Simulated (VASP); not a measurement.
# Mg5Cd3O8 (R-3m) in VASP: notebook, part 3 of 3

VASP 6.6.1.

### Step 5. Single point, PBEsol

Contents of INCAR:

```
PREC = Accurate
ENCUT = 750
EDIFF = 1E-6
ISMEAR = 0
SIGMA = 0.1
LREAL = Auto
LASPH = T
NELM = 120
ALGO = Normal
ISIF = 2
LWAVE = F
LCHARG = F
GGA = PS
NBANDS = 93
GGA_COMPAT = F
```

Contents of KPOINTS:

```
regular mesh
0
Gamma
  4 4 4
```

Contents of POSCAR:

```
Mg5Cd3O8
1.0
   -4.4053838073     -4.4053838073      0.0000000000
   -4.4053838073      0.0000000000     -4.4053838073
    0.0225529595     -4.4279367668     -4.4279367668
Cd Mg O
3 5 8
Direct
    0.5000000000      0.5000000000      0.5000000000
    0.0000000000      0.5000000000      0.5000000000
    0.5000000000      0.0000000000      0.5000000000
    0.0000000000      0.0000000000      0.5000000000
    0.5000000000      0.5000000000      0.0000000000
    0.0000000000      0.5000000000      0.0000000000
    0.5000000000      0.0000000000      0.0000000000
    0.0000000000      0.0000000000      0.0000000000
    0.2501485067      0.2501485067      0.2293342563
    0.7703687304      0.2501485067      0.2293342563
    0.2501485067      0.7703687304      0.2293342563
    0.7606654981      0.7606654981      0.2180035058
    0.2393345019      0.2393345019      0.7819964942
    0.7498514933      0.2296312696      0.7706657437
    0.2296312696      0.7498514933      0.7706657437
    0.7498514933      0.7498514933      0.7706657437
```

Potentials or basis: VASP PAW PBE potentials, release 64 (Cd_sv_GW, Mg_sv, O).

Started as:

```bash
> cat potpaw_PBE.64/Cd_sv_GW/POTCAR potpaw_PBE.64/Mg_sv/POTCAR potpaw_PBE.64/O/POTCAR > POTCAR
> mpirun -np 1 vasp_std > vasp.out
```

Wall time 9.3 min (1 thread of AMD EPYC 9R45 (Zen 5), shared host); peak memory 0.54 GiB.

It converged, with:

```yaml
Free_energy: -87.3260 eV
Pressure: -0.1 GPa
Largest_force: 0.047 eV/Å
Band_gap_on_the_k_mesh: 1.78 eV
```

Forces on the atoms (eV/Å):
```
Cd   0.000  0.000  0.000
Cd   0.000  0.000  0.000
Cd   0.000  0.000  0.000
Mg   0.000  0.000  0.000
Mg   0.000  0.000  0.000
Mg   0.000  0.000  0.000
Mg   0.000  0.000  0.000
Mg   0.000  0.000  0.000
O    0.000 -0.033 -0.033
O    0.033  0.000 -0.033
O    0.033 -0.033  0.000
O   -0.009  0.009  0.009
O    0.009 -0.009 -0.009
O   -0.033  0.033  0.000
O   -0.033  0.000  0.033
O    0.000  0.033  0.033
```

Stress tensor (GPa, compression positive):
```
-0.14 -0.09 -0.09
-0.09 -0.14  0.09
-0.09  0.09 -0.14
```

Levels at points of the mesh, in eV from the valence-band top:
```csv
k point,band 76,band 77,band 78,band 79,band 80,band 81,band 82,band 83
"(0.00, 0.00, 0.00)",-0.26,-0.12,-0.12,0.00,1.78,5.19,5.74,5.74
"(0.50, 0.00, 0.00)",-0.46,-0.36,-0.34,-0.14,4.01,4.19,6.03,6.33
"(0.50, 0.50, 0.00)",-1.06,-0.43,-0.28,-0.09,4.55,4.86,6.15,6.64
"(0.00, 0.00, 0.50)",-0.92,-0.69,-0.12,-0.12,3.99,5.03,6.33,6.46
```

Caveat: the PAW data sets were made with another functional, which shifts forces and pressure a little.

### Step 6. Single point, PBEsol

Contents of INCAR:

```
PREC = Accurate
ENCUT = 750
EDIFF = 1E-6
ISMEAR = 0
SIGMA = 0.02
LREAL = Auto
LASPH = T
NELM = 120
ALGO = Normal
ISIF = 2
LWAVE = F
LCHARG = T
GGA = PS
LELF = T
LVHAR = T
NBANDS = 93
GGA_COMPAT = F
```

Contents of KPOINTS:

```
regular mesh
0
Gamma
  3 3 6
```

Contents of POSCAR:

```
Mg5Cd3O8
1.0
   -4.4039674633     -4.4039674633      0.0000000000
   -4.4039674633      0.0000000000     -4.4039674633
    0.0280857578     -4.4320532211     -4.4320532211
Cd Mg O
3 5 8
Direct
    0.5000000000      0.5000000000      0.5000000000
    0.0000000000      0.5000000000      0.5000000000
    0.5000000000      0.0000000000      0.5000000000
    0.0000000000      0.0000000000      0.5000000000
    0.5000000000      0.5000000000      0.0000000000
    0.0000000000      0.5000000000      0.0000000000
    0.5000000000      0.0000000000      0.0000000000
    0.0000000000      0.0000000000      0.0000000000
    0.2501692103      0.2501692103      0.2298403444
    0.7698212351      0.2501692103      0.2298403444
    0.2501692103      0.7698212351      0.2298403444
    0.7610907033      0.7610907033      0.2167278901
    0.2389092967      0.2389092967      0.7832721099
    0.7498307897      0.2301787649      0.7701596556
    0.2301787649      0.7498307897      0.7701596556
    0.7498307897      0.7498307897      0.7701596556
```

Potentials or basis: VASP PAW PBE potentials, release 64 (Cd_sv_GW, Mg_sv, O).

Started as:

```bash
> cat potpaw_PBE.64/Cd_sv_GW/POTCAR potpaw_PBE.64/Mg_sv/POTCAR potpaw_PBE.64/O/POTCAR > POTCAR
> mpirun -np 1 vasp_std > vasp.out
```

OUTCAR:

```text
PREC = Accurate
   ENCUT = 750
   EDIFF = 1E-6
   ISMEAR = 0
   LREAL = Auto
   LASPH = T
   NELM = 120
   ISIF = 2
   GGA = PS

 ion  position               nearest neighbor table
   1  0.500  0.500  0.500-  10 2.30  11 2.30  14 2.30  15 2.30  12 2.31  13 2.31
   2  0.000  0.500  0.500-   9 2.30  16 2.30  14 2.30  11 2.30  12 2.31  13 2.31
   3  0.500  0.000  0.500-   9 2.30  16 2.30  15 2.30  10 2.30  12 2.31  13 2.31
   4  0.000  0.000  0.500-
   5  0.500  0.500  0.000-
   6  0.000  0.500  0.000-  12 2.11  13 2.11  10 2.12  15 2.12   9 2.12  16 2.12
   7  0.500  0.000  0.000-  12 2.11  13 2.11  11 2.12  14 2.12   9 2.12  16 2.12
   8  0.000  0.000  0.000-  12 2.11  13 2.11  10 2.12  11 2.12  14 2.12  15 2.12
   9  0.250  0.250  0.230-   6 2.12   7 2.12   2 2.30   3 2.30
  10  0.770  0.250  0.230-   6 2.12   8 2.12   1 2.30   3 2.30
  11  0.250  0.770  0.230-   7 2.12   8 2.12   1 2.30   2 2.30
  12  0.761  0.761  0.217-   7 2.11   8 2.11   6 2.11   1 2.31   2 2.31   3 2.31
  13  0.239  0.239  0.783-   7 2.11   8 2.11   6 2.11   1 2.31   2 2.31   3 2.31
  14  0.750  0.230  0.770-   7 2.12   8 2.12   1 2.30   2 2.30
  15  0.230  0.750  0.770-   6 2.12   8 2.12   1 2.30   3 2.30
  16  0.750  0.750  0.770-   6 2.12   7 2.12   2 2.30   3 2.30

  LATTYP: Found a trigonal (rhomboedric) cell.
 ALAT       =     6.2679326990
 COS(alpha) =     0.5063267968

  Lattice vectors:

 A1 = (   4.4320532211,  -0.0280857578,  -4.4320532211)
 A2 = (   4.4320532211,  -4.4320532211,  -0.0280857578)
 A3 = (   0.0280857578,  -4.4320532211,  -4.4320532211)

Analysis of symmetry for initial positions (statically):
=====================================================================
 Subroutine PRICEL returns:
 Original cell was already a primitive cell.

 Routine SETGRP: Setting up the symmetry group for a
 trigonal (rhombohedral) supercell.

 Subroutine GETGRP returns: Found 12 space group operations
 (whereof  4 operations were pure point group operations)
 out of a pool of 12 trial point group operations.

The static configuration has the point symmetry C_2h.
 The point group associated with its full space group is D_3d.
[... 154 lines left out ...]
   GGA     = PS    functional components
   LHFCALC =     F    Hartree Fock is set to
   AEXX    =    0.0000 exact exchange contribution
   IVDW    =     0    specifies the selected vdW correction
   LEPSILON=     F    determine dielectric tensor
   LRPA    =     F    only Hartree local field effects (RPA)
 non-spin polarized calculation
 Gauss-broadening in eV      SIGMA  =   0.02
  energy-cutoff  :      750.00
  volume of cell :      172.46
 maximum number of plane-waves:      8074
   NGX = 27   NGY = 27   NGZ = 27

 number of electron     157.9999988 magnetization

 Free energy of the ion-electron system (eV)
  ---------------------------------------------------
  ext. energy  EPLUGINS =         0.00000000
  ---------------------------------------------------
  free energy    TOTEN  =       -87.32416048 eV

  energy without entropy =      -87.32416048  energy(sigma->0) =      -87.32416048

 E-fermi :   4.2153     XC(G=0): -11.8302

 val. band max:        3.9026679582   @ k =   0.0000   0.0000   0.0000
 cond. band min:       5.6856676818   @ k =   0.0000   0.0000   0.0000
 fundamental gap:      1.7829997237
 Fermi energy:         4.2152523658

 k-point     1 :       0.0000    0.0000    0.0000
  band No.  band energies     occupation
      1     -96.1526      2.00000
      2     -96.1511      2.00000
      3     -96.1511      2.00000
      4     -69.1858      2.00000
      5     -69.1311      2.00000
      6     -68.3947      2.00000
[... 1117 lines left out ...]
     90      13.6958      0.00000
     91      13.6966      0.00000
 [bands above 91 left out]

------------------------ aborting loop because EDIFF is reached ----------------------------------------

  FORCE on cell =-STRESS in cart. coord.  units (eV):
  Direction    XX          YY          ZZ          XY          YZ          ZX
  --------------------------------------------------------------------------------------
  -------------------------------------------------------------------------------------
  Total       -0.2907109     -0.2907109     -0.2907109      0.0185697     -0.0185697      0.0185697
  in kB       -2.7006903     -2.7006903     -2.7006903      0.1725117     -0.1725117      0.1725117
  external PRESSURE =      -2.7006903 kB  Pullay stress =       0.0000000 kB

 VOLUME and BASIS-vectors are now :
 -----------------------------------------------------------------------------
  energy-cutoff  :      750.00
  volume of cell :      172.46
      direct lattice vectors                 reciprocal lattice vectors
    -4.403967463 -4.403967463  0.000000000    -0.113175396 -0.113892585  0.113175396
    -4.403967463  0.000000000 -4.403967463    -0.113175396  0.113175396 -0.113892585
     0.028085758 -4.432053221 -4.432053221     0.112458208 -0.112458208 -0.112458208

 POSITION                                       TOTAL-FORCE (eV/Angst)
 -----------------------------------------------------------------------------------
     -4.38992     -4.41801     -4.41801         0.000000      0.000000     -0.000000
     -2.18794     -2.21603     -4.41801         0.000000      0.000000     -0.000000
     -2.18794     -4.41801     -2.21603         0.000000      0.000000     -0.000000
      0.01404     -2.21603     -2.21603         0.000000      0.000000     -0.000000
     -4.40397     -2.20198     -2.20198         0.000000     -0.000000     -0.000000
     -2.20198      0.00000     -2.20198         0.000000     -0.000000     -0.000000
[... 8 lines left out ...]
     -4.29430     -4.42709     -6.71562        -0.012422     -0.000190      0.012422
     -6.58283     -6.71562     -6.71562         0.000190      0.012422      0.012422
 -----------------------------------------------------------------------------------
    total drift:                               -0.000000     -0.000000     -0.000000

  FREE ENERGIE OF THE ION-ELECTRON SYSTEM (eV)
  ---------------------------------------------------
  free  energy   TOTEN  =       -87.3241604785 eV

  energy  without entropy=      -87.3241604785  energy(sigma->0) =      -87.32416048
```

OSZICAR:

```text
N       E                     dE             d eps       ncg     rms          rms(c)
DAV:   1     0.401269386936E+04    0.40127E+04   -0.11089E+05  2240   0.287E+03
DAV:   2     0.467290885689E+03   -0.35454E+04   -0.34028E+04  2232   0.957E+02
DAV:   3    -0.438158167960E+02   -0.51111E+03   -0.49029E+03  3591   0.406E+02
DAV:   4    -0.936472177740E+02   -0.49831E+02   -0.49335E+02  3776   0.148E+02
DAV:   5    -0.100379817631E+03   -0.67326E+01   -0.66987E+01  4240   0.354E+01    0.342E+01
DAV:   6    -0.872140619803E+02    0.13166E+02   -0.56513E+01  3856   0.819E+01    0.314E+01
DAV:   7    -0.875412572131E+02   -0.32720E+00   -0.69517E+00  3312   0.135E+01    0.214E+01
DAV:   8    -0.875616525312E+02   -0.20395E-01   -0.32617E+00  3160   0.143E+01    0.380E+00
DAV:   9    -0.873273511659E+02    0.23430E+00   -0.67854E-01  3304   0.851E+00    0.125E+00
DAV:  10    -0.873238417054E+02    0.35095E-02   -0.16365E-01  3536   0.220E+00    0.631E-01
DAV:  11    -0.873242307949E+02   -0.38909E-03   -0.70563E-03  3992   0.513E-01    0.151E-01
DAV:  12    -0.873242314630E+02   -0.66813E-06   -0.41097E-04  3512   0.115E-01    0.137E-01
DAV:  13    -0.873241647176E+02    0.66745E-04   -0.22574E-04  3120   0.106E-01    0.606E-02
DAV:  14    -0.873241608535E+02    0.38641E-05   -0.45590E-05  3232   0.491E-02    0.180E-02
DAV:  15    -0.873241604785E+02    0.37495E-06   -0.27213E-06  2072   0.171E-02
   1 F= -.87324160E+02 E0= -.87324160E+02  d E =-.171336-109
```

Run time: 12 min. Hardware: 1 thread of Intel Xeon Platinum 8375C at 2.90GHz (Ice Lake), shared host; peak memory 0.55 GiB.

What came out:

```yaml
Free_energy: -87.3242 eV
Pressure: -0.3 GPa
Largest_force: 0.018 eV/Å
Band_gap_on_the_k_mesh: 1.78 eV
```

Forces in eV/Å, atoms in the order of the input:
```
Cd   0.000  0.000  0.000
Cd   0.000  0.000  0.000
Cd   0.000  0.000  0.000
Mg   0.000  0.000  0.000
Mg   0.000  0.000  0.000
Mg   0.000  0.000  0.000
Mg   0.000  0.000  0.000
Mg   0.000  0.000  0.000
O    0.000 -0.012 -0.012
O    0.012  0.000 -0.012
O    0.012 -0.012  0.000
O    0.009 -0.009 -0.009
O   -0.009  0.009  0.009
O   -0.012  0.012  0.000
O   -0.012  0.000  0.012
O    0.000  0.012  0.012
```

Levels at points of the mesh, in eV from the valence-band top:
| k point | band 75 | band 76 | band 77 | band 78 | band 79 | band 80 | band 81 | band 82 | band 83 | band 84 |
| --- | --- | --- | --- | --- | --- | --- | --- | --- | --- | --- |
| (0.00, 0.00, 0.00) | -0.45 | -0.25 | -0.11 | -0.11 | 0.00 | 1.78 | 5.18 | 5.74 | 5.74 | 5.80 |
| (0.00, 0.00, 0.50) | -0.92 | -0.92 | -0.67 | -0.11 | -0.11 | 3.99 | 5.04 | 6.33 | 6.46 | 6.46 |

Caveat: the PAW data sets were made with another functional, which shifts forces and pressure a little.

### Step 7. Overview

| potentials or basis | cell | k mesh | cutoff (eV) | smearing | mended | gap on the mesh (eV) | pressure (GPa) | largest force (eV/Å) |
| --- | --- | --- | --- | --- | --- | --- | --- | --- |
| VASP PAW PBE potentials, release 64 (Cd_sv_GW, Mg_sv, O) | a = 6.230, b = 6.230, c = 6.262 Å, angles 60.2, 60.2, 60.0°, 16 atoms | 4 × 4 × 4 | 600 | gaussian 0.1 eV | - | 1.79 | -0.2 | 0.04 |
| VASP PAW PBE potentials, release 64 (Cd_sv_GW, Mg_sv, O) | a = 6.228, b = 6.228, c = 6.268 Å, angles 60.2, 60.2, 60.0°, 16 atoms | 3 × 3 × 6 | 600 | gaussian 0.02 eV | - | 1.79 | -0.4 | 0.02 |
| VASP PAW PBE potentials, release 64 (Cd, Mg, O) | a = 6.230, b = 6.230, c = 6.262 Å, angles 60.2, 60.2, 60.0°, 16 atoms | 4 × 4 × 4 | 520 | gaussian 0.1 eV | - | 1.77 | 0.7 | 0.16 |
| VASP PAW PBE potentials, release 64 (Cd_sv_GW, Mg_sv, O) | a = 6.230, b = 6.230, c = 6.262 Å, angles 60.2, 60.2, 60.0°, 16 atoms | 4 × 4 × 4 | 750 | gaussian 0.1 eV | yes | 1.78 | -0.1 | 0.05 |
| VASP PAW PBE potentials, release 64 (Cd_sv_GW, Mg_sv, O) | a = 6.228, b = 6.228, c = 6.268 Å, angles 60.2, 60.2, 60.0°, 16 atoms | 3 × 3 × 6 | 750 | gaussian 0.02 eV | yes | 1.78 | -0.3 | 0.02 |

Alike in all rows: task single point; level PBEsol; no spin polarisation.

Caveats: the PAW data sets were made with another functional, which shifts forces and pressure a little; the cutoff is under 1.25 times the usual one of these potentials, so pressure, stress and relaxed cells hold a basis-set (Pulay) error (at least some runs).

Total energies depend on the potentials used, so only differences within one code and one set of settings carry meaning.

A second look at the settings:

A setting needs another look in some of the VASP runs behind these results. With these potentials the plane-wave cutoff is too low for an accurate stress. An incomplete basis shows most in the stress, where it acts as a false pressure (Pulay stress), and so also in a relaxed cell. The usual choice for stresses is about 1.3 times the largest ENMAX.

Each run in the table below was done again with the change shown and all else as before. No other runs are compared here.

| run | change | quantity | first run | second run |
| --- | --- | --- | --- | --- |
| Mg5Cd3O8, PBEsol, 3×3×6 mesh, Cd_sv_GW Mg_sv; its input isn't in this part, but step 7 uses its results | ENCUT 600 → 650 | pressure (GPa) | -0.37 | -0.38 |
| Mg5Cd3O8, PBEsol, 4×4×4 mesh, Cd_sv_GW Mg_sv; its input isn't in this part, but step 7 uses its results | ENCUT 600 → 650 | pressure (GPa) | -0.23 | -0.24 |

The values in the table hardly move, which could only be known by checking.

All runs used VASP 6.6.1, the later ones in a build with local bug fixes that don't change this comparison. The second runs took 8.3 min to 9.6 min each on one core of an Intel Xeon, on a shared host.
